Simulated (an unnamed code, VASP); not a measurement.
**MgO in VASP and in the unnamed code**

The input INCAR:

```
SYSTEM = MgO
PREC     = Accurate       ! precision mode
ENCUT    = 600            ! plane-wave cutoff, eV
EDIFF    = 1E-6           ! SCF threshold, eV
ISMEAR   = 0              ! smearing method
SIGMA    = 0.05           ! smearing width, eV
LREAL    = .FALSE.        ! projectors in reciprocal space
LASPH    = .TRUE.         ! aspherical terms in the spheres
NELM     = 120            ! most SCF steps
ALGO     = Normal         ! electronic algorithm
ISIF     = 2              ! what is computed and relaxed
LWAVE    = .FALSE.        ! write WAVECAR
LCHARG   = .TRUE.         ! write CHGCAR
LELF     = .TRUE.         ! ELF
LVHAR    = .TRUE.       
NBANDS   = 15             ! bands
GGA_COMPAT= .FALSE.
```

Contents of KPOINTS:

```
Automatic mesh
0
G
  9 9 8
  0 0 0
```

File POSCAR:

```
MgO
1.0
    2.8939505899      0.0000000000      0.0000000000
   -1.4469752949      2.5062347281      0.0000000000
    0.0000000000      0.0000000000      2.6796800000
Mg O
1 1
Direct
    0.0000000000      0.0000000000      0.0000000000
    0.3333333333      0.6666666667      0.5000000000
```

Input for the unnamed code:

```yaml
crystal:
  lattice:
    - [2.8939505899, 0.0, 0.0]
    - [-1.4469752949, 2.5062347281, 0.0]
    - [0.0, 0.0, 2.67968]
  atoms:
    - { symbol: Mg, position: [0.0, 0.0, 0.0] }
    - { symbol: O, position: [0.3333333333, 0.6666666667, 0.5] }
basis:
  ecutwfc: 420
kpoints:
  mp_grid: { grid: [9, 9, 8] }
hamiltonian:
  xc: lda
scf:
  occupations: { method: gaussian, width: 0.05 }
output:
  forces: true
  stress: true
  eigenvalues: true
```

Change from the starting cell: strain -0.015 along x and y, +0.000 along z, atoms carried along.

Alike in both runs: task single point; functional LDA; k mesh 9 × 9 × 8; occupations gaussian, width 0.05 eV; no spin polarisation.

|  | VASP | unnamed code |
| --- | --- | --- |
| version | VASP 6.6.1 | unnamed code |
| potentials or method | VASP PAW LDA potentials, release 64 (Mg_sv, O), cutoff 600 eV | scalar-relativistic, plane waves, PAW |
| valence electrons in the cell | 16 | 16 |

|  | VASP | unnamed code | unnamed code less VASP |
| --- | --- | --- | --- |
| gap on the k mesh at the Fermi level (eV) | 3.21 | 3.19 | -0.024 |
| least direct gap on the mesh (eV) | 3.71 | 3.68 | -0.025 |

LDA's correlation is that of Perdew and Zunger in VASP and of Perdew and Wang (1992) in the unnamed code.

Noted on VASP's run: the cutoff is short for stress, so the pressure is rough.

Refining the calculation:

A setting needs another look in the VASP run above. ENCUT = 600 eV leaves little margin over the default cutoff (ENMAX) of the Mg_sv potential. An incomplete basis shows most in the stress, where it acts as a false pressure (Pulay stress), and so also in a relaxed cell. The usual choice for stresses is about 1.3 times the largest ENMAX.

The run was repeated with this line in the INCAR, all else as before:

```
ENCUT = 650
```

|  | first run | second run |
| --- | --- | --- |
| pressure (GPa) | -5.70 | -6.04 |
| gap on the k mesh (eV) | 3.21 | 3.21 |

With the change the pressure falls by 0.34 GPa. As far as this setting goes, the second run's values are the better ones. The other settings and the input cell are as before, and weren't tested.

Both runs used VASP 6.6.1, the later one in a build with local bug fixes that don't change this comparison.

The VASP run was launched with:

```sh
cat potpaw_LDA.64/Mg_sv/POTCAR potpaw_LDA.64/O/POTCAR > POTCAR
mpirun -np 1 vasp_std > vasp.out
```
